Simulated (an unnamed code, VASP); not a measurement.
## MgO: VASP beside the unnamed code

```
Mg O
1.0
     3.75559    0.00000    0.00000
    -1.87779    3.25243    0.00000
     0.00000    0.00000    3.60053
Mg O
2 2
Direct
  0.66667 0.33333 0.75000
  0.33333 0.66667 0.25000
  0.66667 0.33333 0.25000
  0.33333 0.66667 0.75000
```

Alike in both runs: task single point; functional LDA; k mesh 12 × 12 × 6; occupations gaussian, width 0.05 eV; no spin polarisation.

|  | VASP | unnamed code |
| --- | --- | --- |
| version | VASP 6.6.1 | unnamed code |
| potentials or method | VASP PAW LDA potentials, release 64 (Mg_sv, O), cutoff 600 eV | scalar-relativistic, plane waves, PAW |
| valence electrons in the cell | 32 | 32 |

The unnamed code gave:

* gap on the k mesh at the Fermi level (eV): 3.22
* least direct gap on the mesh (eV): 3.47

What did VASP give for the same quantities?

gap on the k mesh at the Fermi level (eV): 3.23; least direct gap on the mesh (eV): 3.47.

LDA's correlation is that of Perdew and Zunger in VASP and of Perdew and Wang (1992) in the unnamed code.

Noted on VASP's run: the cutoff is short for stress, so the pressure is rough.

Refining the calculation:

A setting needs another look in the VASP run above. ENCUT = 600 eV leaves little margin over the default cutoff (ENMAX) of the Mg_sv potential. An incomplete basis shows most in the stress, where it acts as a false pressure (Pulay stress), and so also in a relaxed cell. The usual choice for stresses is about 1.3 times the largest ENMAX.

So the calculation was run again with this line in the INCAR, all else as before:

```
ENCUT = 650
```

|  | first run | second run |
| --- | --- | --- |
| pressure (GPa) | 14.49 | 14.16 |
| gap on the k mesh (eV) | 3.23 | 3.23 |

With the change the pressure falls by 0.33 GPa. As far as this setting goes, the second run's values are the better ones. The other settings and the input cell are as before, and weren't tested.

Both runs used VASP 6.6.1, the later one in a build with local bug fixes that don't change this comparison.

Launch commands:

- VASP: `mpirun -np 1 vasp_std > vasp.out`
- unnamed code: `dft run input.yaml --threads 1 --pin off --max-ram 2560MiB --backend cpu --events-out ev --progress --plain --runs-dir out`
